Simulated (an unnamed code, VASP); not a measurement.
## PtSeS in two plane-wave programs

One calculation is typed for both programs; each brings its own data sets. How far apart do they land? The cell is taken from a series of runs on this material, whose earlier steps may have relaxed, scaled, displaced or heated it; both programs get it as it stands.

Program: the unnamed code. Level of theory: plane waves, with VASP 6.6.1 beside it; PBEsol. Results are calculated unless marked as measured.

## (1) The starting structure

The cell holds 3 atoms: 1 Pt, 1 S and 1 Se. Cell: a = 3.616 Å, b = 3.562 Å, c = 30.000 Å, α = 90.0°, β = 90.0°, γ = 120.5°. Vacuum lies along c.

Coordinates:

```cif
data_structure
_symmetry_space_group_name_H-M 'P 1'
_symmetry_Int_Tables_number 1
_cell_length_a 3.6160
_cell_length_b 3.5619
_cell_length_c 30.0000
_cell_angle_alpha 90.000
_cell_angle_beta 90.000
_cell_angle_gamma 120.504
_cell_volume 332.91
loop_
_atom_site_label
_atom_site_type_symbol
_atom_site_fract_x
_atom_site_fract_y
_atom_site_fract_z
_atom_site_occupancy
Pt1 Pt 0.00018 0.00035 0.33377 1
S2 S 0.33559 0.67119 0.37413 1
Se3 Se 0.66423 0.32846 0.28877 1
```

## (2) the unnamed code: zone-centre phonons, PBEsol, pair 1

The unnamed code runs on its PAW soft_1 files.

Second derivatives magnify differences that forces hide, and they need a tight electronic threshold.

File input.yaml:

```yaml
crystal:
  lattice:
    - [3.6159816608, 0.0, 0.0]
    - [-1.8079908304, 3.0689013383, 0.0]
    - [0.0, 0.0, 30.0]
  atoms:
    - { symbol: Pt, position: [0.0001767974, 0.0003535948, 0.3337655205] }
    - { symbol: S, position: [0.3355938356, 0.6711876711, 0.3741307966] }
    - { symbol: Se, position: [0.664229367, 0.3284587341, 0.2887703496] }
  periodic: [true, true, false]
kpoints:
  mp_grid: { grid: [9, 9, 1] }
hamiltonian:
  xc: pbesol
  pseudopotentials: { kind: paw, paw: { folder: soft_1 }, xc_functional: pbe }
scf:
  occupations: { method: fixed }
output:
  eigenvalues: true
phonons:
  method: dfpt
```

Launch:

```sh
$ dft run input.yaml --threads 4 --pin off --max-ram 16384MiB --backend cpu --events-out ev --progress --plain --runs-dir out
```

Numbers of over 12 decimals in the logs are rounded to 6 here.

Log:

```text
zone centre: on kpoints.mp_grid the ground state, and the responses unless they are solved on pairs of k-points, stand on 25 of the mesh's 81 k-points, reduced under 2 symmetry operations, with k and −k counted as one. Each operation leaves every solved displacement unchanged or reverses it
Engine: dft, aarch64-unknown-linux-gnu
Pseudopotentials: kind: paw
Pseudopotential: Pt, paw, valence charge 18, recommended cutoff 420 eV (normal), soft_1/Pt.paw
Pseudopotential: S, paw, valence charge 6, recommended cutoff 420 eV (normal), soft_1/S.paw
Pseudopotential: Se, paw, valence charge 16, recommended cutoff 420 eV (normal), soft_1/Se.paw
Functional definition: PBEsol
  exchange = pbesol_x
  correlation = pbesol_c
Crystal: 3 atoms, lattice volume = 332.913 Å³
Basis set: ecut = 420 eV, 6433 PW (Γ), exchange–correlation on 60×60×432 points (8 copies of the dense FFT grid, shifted against one another)
Bands: 24, of which v1, the nominal top of the filled ones, is band 20 counted from 1 (19 counted from 0)
Symmetry: 2 space group operations
k-points: 25 of 81 (time reversal used)
Non-local potential: Pt, projectors of the file, l = 0: 3, l = 1: 2, l = 2: 2, l = 3: 1
Non-local potential: S, projectors of the file, l = 0: 2, l = 1: 2, l = 2: 1
Non-local potential: Se, projectors of the file, l = 0: 2, l = 1: 2, l = 2: 3, l = 3: 1
PAW form: soft (Blöchl's): semilocal exchange-correlation on the pseudo side does not see the compensation charge
PAW frozen core: Pt, regenerated for the run's functional, and the local potential with it (the file was generated under x = pbe(κ = 0.804, μ = 0.219515), c = pbe(β = 0.066725))
PAW frozen core: S, regenerated for the run's functional, and the local potential with it (the file was generated under x = pbe(κ = 0.804, μ = 0.219515), c = pbe(β = 0.066725))
PAW frozen core: Se, regenerated for the run's functional, and the local potential with it (the file was generated under x = pbe(κ = 0.804, μ = 0.219515), c = pbe(β = 0.066725))
PAW one-centre angular grid: Pt, 590 points (default); XC on 64 Gauss nodes
PAW one-centre angular grid: S, 110 points (default); XC on 64 Gauss nodes
PAW one-centre angular grid: Se, 590 points (default); XC on 64 Gauss nodes
Initial density: superposition of atomic densities (neutral atoms: chi_scale 0, normalization atom)
Initial wavefunctions: pseudopotential atomic-orbital guess
Functional: x = pbesol(κ = 0.804, μ = 0.123457), c = pbesol(β = 0.046)
SCF iter   1: F=—  HF=-18696.706263 eV  |F-HF|=—  |Δ(HF+E_count)|=         —  Δρ=3.79e-2  dr2=5.57e0  ethr=3.10e-3  ⟨swp⟩=7.2  Hψ=3246  notcnv=0  defer=50
preconditioner: auto → Resta (q_TF=auto, 1.917 Å⁻¹)  ε∞=2.1  [insulator: Δε(μ)=1.681 eV  Ē_g=9.168 eV  n_scr=18 (ndim 8)  ℏωp=9.5 eV  f_vac=0.787  ε∞_Penn≈2.1  vacuum switching on, ρ_ref=6.1e-3 e/Å³]
SCF iter   2: F=—  HF=-18696.280494 eV  |F-HF|=—  |Δ(HF+E_count)|=   4.26e-1  Δρ=2.31e-2  dr2=3.92e0  ethr=3.10e-3  ⟨swp⟩=4.8  Hψ=1819  notcnv=0  defer=50
SCF iter   3: F=—  HF=-18695.629989 eV  |F-HF|=—  |Δ(HF+E_count)|=   6.51e-1  Δρ=9.18e-3  dr2=4.06e-1  ethr=3.10e-3  ⟨swp⟩=4.0  Hψ=1375  notcnv=0  defer=50
SCF iter   4: F=—  HF=-18695.630967 eV  |F-HF|=—  |Δ(HF+E_count)|=   9.78e-4  Δρ=6.77e-3  dr2=4.47e-1  ethr=1.02e-3  ⟨swp⟩=4.5  Hψ=1361  notcnv=0  defer=50
SCF iter   5: F=—  HF=-18695.590714 eV  |F-HF|=—  |Δ(HF+E_count)|=   4.03e-2  Δρ=1.03e-3  dr2=1.12e-2  ethr=1.02e-3  ⟨swp⟩=2.8  Hψ=850  notcnv=0  defer=49
SCF iter   6: F=—  HF=-18695.589110 eV  |F-HF|=—  |Δ(HF+E_count)|=   1.60e-3  Δρ=4.03e-4  dr2=1.97e-3  ethr=2.79e-5  ⟨swp⟩=4.1  Hψ=1340  notcnv=0  defer=50
SCF iter   7: F=—  HF=-18695.589039 eV  |F-HF|=—  |Δ(HF+E_count)|=   7.14e-5  Δρ=9.16e-5  dr2=4.29e-5  ethr=4.93e-6  ⟨swp⟩=3.1  Hψ=1185  notcnv=0  defer=50
SCF iter   8: F=—  HF=-18695.589039 eV  |F-HF|=—  |Δ(HF+E_count)|=   2.52e-7  Δρ=4.44e-5  dr2=1.31e-5  ethr=1.07e-7  ⟨swp⟩=3.5  Hψ=1367  notcnv=0  defer=50
SCF iter   9: F=—  HF=-18695.589045 eV  |F-HF|=—  |Δ(HF+E_count)|=   5.96e-6  Δρ=1.84e-5  dr2=1.45e-6  ethr=3.28e-8  ⟨swp⟩=3.0  Hψ=1179  notcnv=0  defer=50
SCF iter  10: F=—  HF=-18695.589144 eV  |F-HF|=—  |Δ(HF+E_count)|=   9.89e-5  Δρ=3.15e-6  dr2=2.97e-8  ethr=3.62e-9  ⟨swp⟩=3.3  Hψ=1365  notcnv=0  defer=50
SCF iter  11: F=—  HF=-18695.589144 eV  |F-HF|=—  |Δ(HF+E_count)|=   2.02e-8  Δρ=8.59e-7  dr2=4.84e-9  ethr=7.42e-11  ⟨swp⟩=3.4  Hψ=1408  notcnv=0  defer=50
SCF iter  12: F=—  HF=-18695.589144 eV  |F-HF|=—  |Δ(HF+E_count)|=   4.45e-9  Δρ=1.31e-7  dr2=1.27e-10  ethr=1.21e-11  ⟨swp⟩=3.1  Hψ=1133  notcnv=0  defer=50
SCF iter  13: F=-18695.589144 eV  HF=-18695.589144 eV  |F-HF|=1.31e-10  |Δ(HF+E_count)|=  4.11e-10  Δρ=8.46e-8  dr2=7.75e-11  ethr=1.00e-12  ⟨swp⟩=25.0  Hψ=6582  notcnv=0
SCF 1 converged in 13 iterations: F = -18695.589144 eV  dr2 = 7.75e-11
  greatest PAW one-centre occupation: 1.000 electrons in one spin orbital (limit 2), on the Pt atom at site 0 (counted from 0), in its partial waves of l = 0
DFPT response loops at Γ: preconditioner auto → none (the input reference at scf.mixing.eps_inf says where Resta's filter doesn't serve); β = 0.50; Broyden in place of MSR1
SCF converged after 13 iterations
Free energy (F): -18695.589144 eV
Harris-Foulkes:  -18695.589144 eV  (|F-HF|=1.31e-10)
Internal energy: -18695.589144 eV  (E = F + TS)
E sigma→0 (E₀):  -18695.589144 eV
Fermi energy:    -5.944672 eV
--- Per-component energies (eV) ---
  E_band       = -1334.551092
  E_kinetic    = 812.268213
  E_local      = -87180.872869  (includes V_loc(G=0)·N_el)
  E_nonlocal   = -111.206159
  E_hartree    = 43054.057839
  E_xc         = -403.294721
  E_vxc        = -443.391831  (∫ρ·V_xc dr)
  E_paw        = -12024.506132  (= ΣΔE_a)
  E_vpaw       = -519.465462  (= ΣTr[D̂ρ^β])
  E_aug_tail   = 0.000751  (compensation charges beyond the density's cutoff)
  E_ewald      = 37156.606502
  E_core_change = 1.357432  (= ΣΔE_core)
  E_smearing   = -0.000000  (= −TS)
  E_closure    = 0.000000  (closes the sum)
  Σ components = -18695.589144   (vs F -18695.589144, Δ=0.00e0)
--- Band table (eV; the first three rows and the last of 25) ---
  k-point 0: bands = [... 16 lower, -7.2684, -6.6338, -6.1378, -5.9878, -2.7728, -2.7717, -1.1170, -0.3699]
  k-point 1: bands = [... 16 lower, -7.5957, -6.5644, -6.1051, -5.9483, -3.5701, -2.9885, -0.7718, 0.0021]
  k-point 2: bands = [... 16 lower, -8.1240, -6.4767, -6.2722, -6.0576, -4.4041, -3.2442, -0.1126, 0.2224]
  k-point 24: bands = [... 16 lower, -8.2539, -7.6712, -7.2639, -6.1802, -4.3263, -3.6038, 0.5392, 1.0739]
--- Phonons (Γ-DFPT): 9 representative perturbations + reference, on 25 of 81 k-points (Σ response iterations 43) ---
  k mesh reduced under 2 symmetry operations, with k and −k counted as one. Each operation leaves every solved displacement unchanged or reverses it
  ASR residual: 2.902e-4 → 0.000e0 eV/Å²; symmetrization residual: 8.213e-6 eV/Å²
  ASR residual per site (eV/Å²): 2.90e-4 1.68e-4 9.61e-6
  Γ frequencies (cm⁻¹): 0.00 0.00 0.00 208.86 210.59 224.65 298.07 304.08 323.20
  non-analytic LO–TO correction: not included (Born effective charges unavailable; polar crystals: no LO–TO splitting at Γ)
```

Run time: 65 s. Hardware: 4 threads of Arm Neoverse V2, shared host; peak memory 1.3 GiB.

The column dr2 measures how far the density is from self-consistency, as an energy; F and HF (Harris–Foulkes) agree once it is small.

(Part 1 of 3 ends here.)

[Lines on the potential files, build, host, timing and source positions are cut from VASP's logs without a mark.]

[Logs are printed without paths, hosts, clocks, repeated set-up lines and the standing remarks that a program may print on its own settings, such as how far it seeks lower states.]

[Hosts, paths, dates, database ids (printed as entryN), source tags and the programs' standing remarks are cut or masked in the printed files.]

[VASP runs that did not converge can be left out without a line of their own.]
